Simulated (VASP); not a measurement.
# MoSe2 (P6_3/mmc) in VASP: further runs

One crystal, MoSe2, is run at these levels: PBEsol, PBE; tasks: band structure, G0W0 quasiparticle levels.

All numbers are computed with VASP 6.6.1; they aren't measurements. Logs are shortened: lines on timing, memory, paths and dates and some standing lists are left out, and cuts for length are marked.

## (1) The crystal as given

The structure is hexagonal, space group P6_3/mmc (No. 194). Conventional cell: a = 3.288 Å, b = 3.288 Å, c = 12.900 Å, α = 90.00°, β = 90.00°, γ = 120.00°. Mo (site symmetry -6m2) is surrounded by 6 Se at 2.49 Å. Around Se (site symmetry 3m) lie 3 Mo at 2.49 Å.

## (2) Band structure, PBEsol

Contents of INCAR:

```
SYSTEM = MoSe2
PREC = Accurate
ENCUT = 520
EDIFF = 1E-7
ISMEAR = -1
SIGMA = 0.05
LREAL = .False.
LASPH = .True.
NELM = 100
ALGO = Normal
ISIF = 2
LWAVE = .False.
LCHARG = .False.
LMAXMIX = 4
GGA = PS
```

Contents of KPOINTS:

```
Automatic mesh
0
Gamma
  9 9 2
  0 0 0
```

Contents of POSCAR:

```
MoSe2
1.0
    3.2880000000      0.0000000000      0.0000000000
   -1.6440000000      2.8474915276      0.0000000000
    0.0000000000      0.0000000000     12.9000000000
Mo Se
2 4
Direct
    0.6666666667      0.3333333333      0.7500000000
    0.3333333333      0.6666666667      0.2500000000
    0.6666666667      0.3333333333      0.3750000000
    0.3333333333      0.6666666667      0.8750000000
    0.6666666667      0.3333333333      0.1250000000
    0.3333333333      0.6666666667      0.6250000000
```

Contents of KPOINTS_OPT:

```
path GMKGALHA,LM,KH
10
line-mode
reciprocal
 0.0000000000  0.0000000000  0.0000000000  G
 0.5000000000  0.0000000000  0.0000000000  M

 0.5000000000  0.0000000000  0.0000000000  M
 0.3333333333  0.3333333333  0.0000000000  K

 0.3333333333  0.3333333333  0.0000000000  K
 0.0000000000  0.0000000000  0.0000000000  G

 0.0000000000  0.0000000000  0.0000000000  G
 0.0000000000  0.0000000000  0.5000000000  A

 0.0000000000  0.0000000000  0.5000000000  A
 0.5000000000  0.0000000000  0.5000000000  L

 0.5000000000  0.0000000000  0.5000000000  L
 0.3333333333  0.3333333333  0.5000000000  H

 0.3333333333  0.3333333333  0.5000000000  H
 0.0000000000  0.0000000000  0.5000000000  A

 0.5000000000  0.0000000000  0.5000000000  L
 0.5000000000  0.0000000000  0.0000000000  M

 0.3333333333  0.3333333333  0.0000000000  K
 0.3333333333  0.3333333333  0.5000000000  H
```

Potentials or basis: VASP PAW PBE potentials, release 64 (Mo_sv, Se).

The run is started by

```bash
> cat potpaw_PBE.64/Mo_sv/POTCAR potpaw_PBE.64/Se/POTCAR > POTCAR
> mpirun -np 1 vasp_std > vasp.out
```

OUTCAR:

```text
SYSTEM = MoSe2
   PREC = Accurate
   ENCUT = 520
   EDIFF = 1E-7
   ISMEAR = -1
   LREAL = .False.
   LASPH = .True.
   NELM = 100
   ISIF = 2
   GGA = PS

 ion  position               nearest neighbor table
   1  0.667  0.333  0.750-   4 2.49   6 2.49   4 2.49   6 2.49   4 2.49   6 2.49
   2  0.333  0.667  0.250-   3 2.49   5 2.49   3 2.49   5 2.49   3 2.49   5 2.49
   3  0.667  0.333  0.375-   2 2.49   2 2.49   2 2.49
   4  0.333  0.667  0.875-   1 2.49   1 2.49   1 2.49
   5  0.667  0.333  0.125-   2 2.49   2 2.49   2 2.49
   6  0.333  0.667  0.625-   1 2.49   1 2.49   1 2.49

  LATTYP: Found a hexagonal cell.
 ALAT       =     3.2880000000
 C/A-ratio  =     3.9233576642

  Lattice vectors:

 A1 = (   3.2880000000,   0.0000000000,   0.0000000000)
 A2 = (  -1.6440000000,   2.8474915276,   0.0000000000)
 A3 = (   0.0000000000,   0.0000000000,  12.9000000000)

Analysis of symmetry for initial positions (statically):
=====================================================================
 Subroutine PRICEL returns:
 Original cell was already a primitive cell.

 Routine SETGRP: Setting up the symmetry group for a
 hexagonal supercell.

 Subroutine GETGRP returns: Found 24 space group operations
 (whereof 12 operations were pure point group operations)
 out of a pool of 24 trial point group operations.

The static configuration has the point symmetry D_3d.
 The point group associated with its full space group is D_6h.

Analysis of symmetry for dynamics (positions and initial velocities):
=====================================================================
 Subroutine PRICEL returns:
 Original cell was already a primitive cell.

 Routine SETGRP: Setting up the symmetry group for a
 hexagonal supercell.

 Subroutine GETGRP returns: Found 24 space group operations
 (whereof 12 operations were pure point group operations)
 out of a pool of 24 trial point group operations.

The dynamic configuration has the point symmetry D_3d.
 The point group associated with its full space group is D_6h.

 Subroutine INISYM returns: Found 24 space group operations
 (whereof 12 operations are pure point group operations),
 and found     1 'primitive' translations

[... 100 lines left out ...]
   NELM   =    100;   NELMIN=  2; NELMDL= -5     # of ELM steps
   EDIFF  = 0.1E-06   stopping-criterion for ELM
   LREAL  =      F    real-space projection
   EDIFFG = 0.1E-05   stopping-criterion for IOM
   NSW    =      0    number of steps for IOM
   IBRION =     -1    ionic relax: 0-MD 1-quasi-New 2-CG
   NFREE  =      0    steps in history (QN), initial steepest desc. (CG)
   ISIF   =      2    stress and relaxation
   ISYM   =      2    0-nonsym 1-usesym 2-fastsym
   POTIM  = 0.5000    time-step for ionic-motion
   TEBEG  =    0.0;   TEEND  =   0.0 temperature during run
   PSTRESS=    0.0 pullay stress
   NELECT =      52.0000    total number of electrons
   NUPDOWN=      -1.0000    fix difference up-down
   EMIN   =  10.00;   EMAX   =-10.00  energy-range for DOS
   EFERMI =   0.00;   METHOD = LEGACY
   ISMEAR =    -1;   SIGMA  =   0.05  broadening in eV -4-tet -1-fermi 0-gaus
   EFERMI_NEDOS =   21; number of points for ismear=-14 and -15
   IALGO  =     38    algorithm
   IMIX   =      4    mixing-type and parameters
     AMIX     =   0.40;   BMIX     =  1.00
     AMIX_MAG =   1.60;   BMIX_MAG =  1.00
  volume/ion in A,a.u.               =      20.13       135.84
  Fermi-wavevector in a.u.,A,eV,Ry     =   1.236179  2.336039 20.791580  1.528138
  Thomas-Fermi vector in A             =   2.370798
   LORBIT       =      0    0 simple, 1 ext, 2 COOP (PROOUT), +10 PAW based schemes
   GGA     = PS    functional components
   LHFCALC =     F    Hartree Fock is set to
   AEXX    =    0.0000 exact exchange contribution
   IVDW    =     0    specifies the selected vdW correction
   LEPSILON=     F    determine dielectric tensor
   LRPA    =     F    only Hartree local field effects (RPA)
 non-spin polarized calculation
  energy-cutoff  :      520.00
  volume of cell :      120.78
 maximum number of plane-waves:      3288
   NGX = 13   NGY = 13   NGZ = 47

 number of electron      52.0000001 magnetization

 Free energy of the ion-electron system (eV)
  ---------------------------------------------------
  ext. energy  EPLUGINS =         0.00000000
  ---------------------------------------------------
  free energy    TOTEN  =       -43.17809579 eV

  energy without entropy =      -43.17808777  energy(sigma->0) =      -43.17809178

 E-fermi :   6.8384     XC(G=0): -10.8011

 val. band max:        6.4684628739   @ k =   0.0000   0.0000   0.0000
 cond. band min:       7.3365912011   @ k =   0.3333   0.3333   0.0000
 fundamental gap:      0.8681283273
 Fermi energy:         6.8383581587

 k-point     1 :       0.0000    0.0000    0.0000
  band No.  band energies     occupation
      1     -54.7380      2.00000
      2     -54.7380      2.00000
      3     -28.9508      2.00000
      4     -28.9507      2.00000
      5     -28.7693      2.00000
      6     -28.7693      2.00000
[... 805 lines left out ...]
     30       8.6382      0.00000
     31       9.1850      0.00000

------------------------ aborting loop because EDIFF is reached ----------------------------------------

  FORCE on cell =-STRESS in cart. coord.  units (eV):
  Direction    XX          YY          ZZ          XY          YZ          ZX
  --------------------------------------------------------------------------------------
  -------------------------------------------------------------------------------------
  Total        1.2279211      1.2279211      5.5912458      0.0000000     -0.0000000      0.0000000
  in kB       16.2890993     16.2890993     74.1711839      0.0000000     -0.0000000      0.0000000
  external PRESSURE =      35.5831275 kB  Pullay stress =       0.0000000 kB

 VOLUME and BASIS-vectors are now :
 -----------------------------------------------------------------------------
  energy-cutoff  :      520.00
  volume of cell :      120.78
      direct lattice vectors                 reciprocal lattice vectors
     3.288000000  0.000000000  0.000000000     0.304136253  0.175593148  0.000000000
    -1.644000000  2.847491528  0.000000000     0.000000000  0.351186295  0.000000000
     0.000000000  0.000000000 12.900000000     0.000000000  0.000000000  0.077519380

 POSITION                                       TOTAL-FORCE (eV/Angst)
 -----------------------------------------------------------------------------------
      1.64400      0.94916      9.67500        -0.000000      0.000000     -0.000000
     -0.00000      1.89833      3.22500         0.000000     -0.000000     -0.000000
      1.64400      0.94916      4.83750        -0.000000     -0.000000      0.847742
     -0.00000      1.89833     11.28750        -0.000000      0.000000      0.847742
      1.64400      0.94916      1.61250         0.000000      0.000000     -0.847742
     -0.00000      1.89833      8.06250        -0.000000      0.000000     -0.847742
 -----------------------------------------------------------------------------------
    total drift:                               -0.000000      0.000000     -0.000000

  FREE ENERGIE OF THE ION-ELECTRON SYSTEM (eV)
  ---------------------------------------------------
  free  energy   TOTEN  =       -43.1780957929 eV

  energy  without entropy=      -43.1780877661  energy(sigma->0) =      -43.17809178
```

Run time: 2 min. Hardware: 1 thread of AMD EPYC 9R45 (Zen 5), shared host; peak memory 0.26 GiB.

What came out:

```
Free energy             : -43.1781 eV
Pressure                : 3.6 GPa
Largest force           : 0.848 eV/Å
Band gap on the k mesh  : 0.87 eV, indirect (least direct gap 1.37 eV)
Band gap along the path : 0.81 eV, indirect (least direct gap 1.37 eV)
```

Forces on the atoms (eV/Å):
```
Mo   0.000  0.000  0.000
Mo   0.000  0.000  0.000
Se   0.000  0.000  0.848
Se   0.000  0.000  0.848
Se   0.000  0.000 -0.848
Se   0.000  0.000 -0.848
```

Stress tensor (GPa, compression positive):
```
1.63 0.00 0.00
0.00 1.63 0.00
0.00 0.00 7.42
```

Levels at the corners of the path, in eV from the valence-band top:
```
point  band 24  band 25  band 26  band 27  band 28  band 29
    Γ    -1.11    -0.87     0.00     2.41     2.41     2.46
    M    -1.35    -1.24    -1.21     1.36     1.40     1.72
    M    -1.35    -1.24    -1.21     1.36     1.40     1.72
    K    -2.46    -0.69    -0.51     0.87     0.87     1.71
    K    -2.46    -0.69    -0.51     0.87     0.87     1.71
    Γ    -1.11    -0.87     0.00     2.41     2.41     2.46
    Γ    -1.11    -0.87     0.00     2.41     2.41     2.46
    A    -1.86    -0.20    -0.20     2.42     2.42     2.42
    A    -1.86    -0.20    -0.20     2.42     2.42     2.42
    L    -1.31    -1.28    -1.28     1.38     1.38     1.86
    L    -1.31    -1.28    -1.28     1.38     1.38     1.86
    H    -2.60    -0.61    -0.61     0.87     0.87     2.17
    H    -2.60    -0.61    -0.61     0.87     0.87     2.17
    A    -1.86    -0.20    -0.20     2.42     2.42     2.42
    L    -1.31    -1.28    -1.28     1.38     1.38     1.86
    M    -1.35    -1.24    -1.21     1.36     1.40     1.72
    K    -2.46    -0.69    -0.51     0.87     0.87     1.71
    H    -2.60    -0.61    -0.61     0.87     0.87     2.17
```

Caveat: the PAW data sets were made with another functional, which shifts forces and pressure a little; the cell's inner coordinates are idealised or old, which leaves forces on the atoms; this functional lacks dispersion, which binds the layers, so the pressure and a relaxed spacing across them are unreliable.

## (3) G0W0 quasiparticle levels, PBE

POSCAR is that of step 2.

Contents of INCAR.step1:

```
ALGO     = Fast           # electronic algorithm
EDIFF    = 1E-8           # SCF threshold, eV
ENCUT    = 500            # plane-wave cutoff, eV
GGA      = PE             # functional
ISMEAR   = 0              # smearing method
KPAR     = 4            
LASPH    = True           # aspherical terms in the spheres
LCHARG   = False          # write CHGCAR
LREAL    = False          # projectors in reciprocal space
LWAVE    = True           # write WAVECAR
NELM     = 100            # most SCF steps
PREC     = Accurate       # precision mode
SIGMA    = 0.01           # smearing width, eV
```

Contents of INCAR.step2:

```
ALGO     = Exact          # electronic algorithm
EDIFF    = 1E-8           # SCF threshold, eV
ENCUT    = 500            # plane-wave cutoff, eV
GGA      = PE             # functional
ISMEAR   = 0              # smearing method
ISTART   = 1            
KPAR     = 4            
LASPH    = True           # aspherical terms in the spheres
LCHARG   = False          # write CHGCAR
LOPTICS  = True           # frequency-dependent dielectric function
LREAL    = False          # projectors in reciprocal space
LWAVE    = True           # write WAVECAR
NBANDS   = 386            # bands
NELM     = 1              # most SCF steps
PREC     = Accurate       # precision mode
SIGMA    = 0.01           # smearing width, eV
```

Contents of INCAR.step3:

```
ALGO     = EVGW0          # electronic algorithm
EDIFF    = 1E-8           # SCF threshold, eV
ENCUT    = 500            # plane-wave cutoff, eV
ENCUTGW  = 120            # cutoff of the response function
GGA      = PE             # functional
ISMEAR   = 0              # smearing method
ISTART   = 1            
KPAR     = 4            
LASPH    = True           # aspherical terms in the spheres
LCHARG   = False          # write CHGCAR
LREAL    = False          # projectors in reciprocal space
LWAVE    = False          # write WAVECAR
NBANDS   = 386            # bands
NBANDSGW = 34           
NELMGW   = 1            
NOMEGA   = 50             # frequency points
PREC     = Accurate       # precision mode
PRECFOCK = Fast         
SIGMA    = 0.01           # smearing width, eV
```

Contents of KPOINTS:

```
k-points
0
Gamma
  4 4 1
```

Potentials or basis: VASP PAW PBE potentials, release 64 (Mo_sv_GW, Se_GW).

The run is started by

```bash
> cat potpaw_PBE.64/Mo_sv_GW/POTCAR potpaw_PBE.64/Se_GW/POTCAR > POTCAR
> cp INCAR.step1 INCAR
> mpirun -np 4 vasp_std > vasp.out
> cp INCAR.step2 INCAR
> mpirun -np 4 vasp_std > vasp.out
> cp INCAR.step3 INCAR
> mpirun -np 4 vasp_std > vasp.out
```

OUTCAR:

```text
EDIFF = 1E-8
   ENCUT = 500
   ENCUTGW = 120
   GGA = PE
   ISMEAR = 0
   ISTART = 1
   LASPH = True
   LREAL = False
   NELMGW = 1
   PREC = Accurate
   PRECFOCK = Fast

 ion  position               nearest neighbor table
   1  0.667  0.333  0.750-   4 2.49   6 2.49   4 2.49   6 2.49   4 2.49   6 2.49
   2  0.333  0.667  0.250-   3 2.49   5 2.49   3 2.49   5 2.49   3 2.49   5 2.49
   3  0.667  0.333  0.375-   2 2.49   2 2.49   2 2.49
   4  0.333  0.667  0.875-   1 2.49   1 2.49   1 2.49
   5  0.667  0.333  0.125-   2 2.49   2 2.49   2 2.49
   6  0.333  0.667  0.625-   1 2.49   1 2.49   1 2.49

  LATTYP: Found a hexagonal cell.
[... 160 lines left out ...]
   IVDW    =     0    specifies the selected vdW correction
   LEPSILON=     F    determine dielectric tensor
   LRPA    =     F    only Hartree local field effects (RPA)
   LRPAFORCE           =     F    calculate RPA forces
   ENCUTGW             = 120.0    cutoff for response function in eV
   ENCUTGWSOFT         =  96.0    soft cutoff for Coulomb kernel in GW response function in eV
   ENCUTLF             =  -1.0    cutoff for local field effects
   NELMGW              =     1    number of iterations in solving QP/BSE equation
   NELMHF              =     1    number of iterations in the inner HF iteration
   NKREDLFX            =     1    NKREDLFY  =   1   NKREDLFZ  =   1
 non-spin polarized calculation
 Gauss-broadening in eV      SIGMA  =   0.01
  energy-cutoff  :      500.00
  volume of cell :      120.78
 maximum number of plane-waves:      3086
 NGX is ok and might be reduce to    24
  NGX = 14; NGY = 14; NGZ = 54
   NGX = 11   NGY = 11   NGZ = 47
 maximum number of plane-waves:       369
 NGX is ok and might be reduce to    14

 QP shifts <psi_nk| G(iteration)W_0 |psi_nk>: iteration 1
 for sc-GW calculations column KS-energies equals QP-energies in previous step
 and V_xc(KS)=  KS-energies - (<T + V_ion + V_H > + <T+V_H+V_ion>^1  + <V_x>^1)

 k-point   1 :       0.0000    0.0000    0.0000
  band No.  KS-energies  QP-energies   sigma(KS)   V_xc(KS)     V^pw_x(r,r')   Z            occupation Imag(sigma)

      1     -54.7460     -55.3611     -24.4332     -23.4286     -39.2107       0.6123       2.0000       2.3408
      2     -54.7460     -55.3611     -24.4332     -23.4286     -39.2107       0.6123       2.0000       2.3408
      3     -28.9129     -29.2767     -22.8676     -22.3041     -32.7098       0.6457       2.0000       1.6359
      4     -28.9129     -29.2767     -22.8676     -22.3041     -32.7098       0.6457       2.0000       1.6359
      5     -28.7492     -29.0800     -23.0027     -22.4885     -32.6307       0.6434       2.0000       1.3748
      6     -28.7492     -29.0800     -23.0027     -22.4885     -32.6307       0.6434       2.0000       1.3748
[... 140 lines left out ...]
     33      10.0186      10.6276     -15.0744     -15.8811     -10.2414       0.7549       0.0000      -0.3943
     34      10.9071      11.5817     -15.7202     -16.6117     -10.6178       0.7567       0.0000      -0.4829
```

OUTCAR.step1:

```text
EDIFF = 1E-8
   ENCUT = 500
   GGA = PE
   ISMEAR = 0
[... 355 lines left out ...]
      1.64400      0.94916      4.83750        -0.000000     -0.000000      1.093522
     -0.00000      1.89833     11.28750        -0.000000      0.000000      1.093522
      1.64400      0.94916      1.61250        -0.000000     -0.000000     -1.093522
     -0.00000      1.89833      8.06250        -0.000000     -0.000000     -1.093522
 -----------------------------------------------------------------------------------
    total drift:                               -0.000000      0.000000     -0.000000

  FREE ENERGIE OF THE ION-ELECTRON SYSTEM (eV)
  ---------------------------------------------------
  free  energy   TOTEN  =       -41.3881096797 eV

  energy  without entropy=      -41.3881096797  energy(sigma->0) =      -41.38810968
```

Run time: 3.6 min. Hardware: 4 MPI ranks of Intel Xeon 6975P-C (Granite Rapids), shared host; peak memory 1.4 GiB.

Results:

| Quantity | Value |
| --- | --- |
| Band gap on the k mesh, mean-field level | 1.13 eV, indirect (least direct gap 2.12 eV) |
| Quasiparticle gap | 1.63 eV |
| Least direct quasiparticle gap | 2.65 eV |

Caveat: the k mesh is coarse (spacing up to 0.55 Å⁻¹), so the values aren't converged; screening cutoff and mesh are small and nothing is extrapolated, so the quasiparticle values aren't converged; an odd mesh through Γ misses points on the zone boundary, where band edges often lie; the cell's inner coordinates are idealised or old, which leaves forces on the atoms; this functional lacks dispersion, which binds the layers, so the pressure and a relaxed spacing across them are unreliable.

## (4) The reference run

An earlier run on the cell as given: functional PBE; potentials or basis VASP PAW PBE potentials, release 64 (Mo_sv, Se); cutoff 520 eV; k mesh 9 × 9 × 2; occupations fermi-dirac, width 0.05 eV; no spin polarisation.

* Pressure: 8.3 GPa
* Largest force: 1.145 eV/Å
* Band gap on the k mesh: 0.88 eV, indirect (least direct gap 1.38 eV)

## (5) Overview

```csv
task,level,potentials or basis,k mesh,cutoff (eV),smearing,ladder,GW scheme,GW iterations,cutoff of the response function,frequency points,mesh quality,gap on the mesh (eV),pressure (GPa),largest force (eV/Å)
band structure,PBEsol,"VASP PAW PBE potentials, release 64 (Mo_sv, Se)",9 × 9 × 2,520,fermi-dirac 0.05 eV,-,-,-,-,-,not flagged,0.87,3.6,0.85
G0W0 quasiparticle levels,PBE,"VASP PAW PBE potentials, release 64 (Mo_sv_GW, Se_GW)",4 × 4 × 1,500,gaussian 0.01 eV,gaps,G0W0,1,120,50,coarse,-,-,-
single point,PBE,"VASP PAW PBE potentials, release 64 (Mo_sv, Se)",9 × 9 × 2,520,fermi-dirac 0.05 eV,-,-,-,-,-,not flagged,0.88,8.3,1.14
```

Alike in all rows: no spin polarisation; cell as given.

Caveats: some runs use coarse meshes; the cell's inner coordinates are idealised or old, which leaves forces on the atoms; this functional lacks dispersion, which binds the layers, so the pressure and a relaxed spacing across them are unreliable; an odd mesh through Γ misses points on the zone boundary, where band edges often lie (some runs); the PAW data sets were made with another functional, which shifts forces and pressure a little (some runs); screening cutoff and mesh are small and nothing is extrapolated, so the quasiparticle values aren't converged (some runs).

Absolute energies hang on the potentials; compare differences alone.

A closer look at the VASP input:

The output of one of the VASP runs behind these results (MoSe2, GW on PBE, 4×4×1 mesh) holds a warning:

```
Automatic setting of frequency mesh for GW failed. Frequency mesh
properly not suitable for determining QP energies. Consider
increasing number of kpoints.
```

The frequency grid, with NOMEGA = 50 and OMEGAMAX left to VASP, is too coarse for a Kohn–Sham gap of 1.13 eV. By default VASP stretches the grid to reach the deepest valence level, and Mo_sv_GW holds deep semicore states, so few points are left for the transitions near the gap. The warning speaks of k-points, but it appears when OMEGAMAX/NOMEGA is more than about half the Kohn–Sham gap, and a denser frequency grid ends it on the same k mesh.

So the calculation was run again with these lines in the INCAR, and nothing else changed:

```
NOMEGA = 96
OMEGAMAX = 30
```

The warning no longer appears. A third run, with NOMEGA = 192, tests whether that is enough.

|  | first run | second run | third run |
| --- | --- | --- | --- |
| quasiparticle gap (eV) | 1.63 | 1.52 | 1.51 |
| least direct quasiparticle gap (eV) | 2.65 | 2.52 | 2.51 |

The coarse grid made the gap 0.11 eV wider than the second run's. Refining further moves it by only 0.01 eV, so about 1.51 eV is the value to keep from these settings. The k mesh, the bands and the response cutoff are unchanged, so this says nothing about their convergence.

All runs used VASP 6.6.1, the later ones in a build with local bug fixes that don't change this comparison. The second took 13 min on one core of an Intel Xeon 6975P-C, on a shared host.
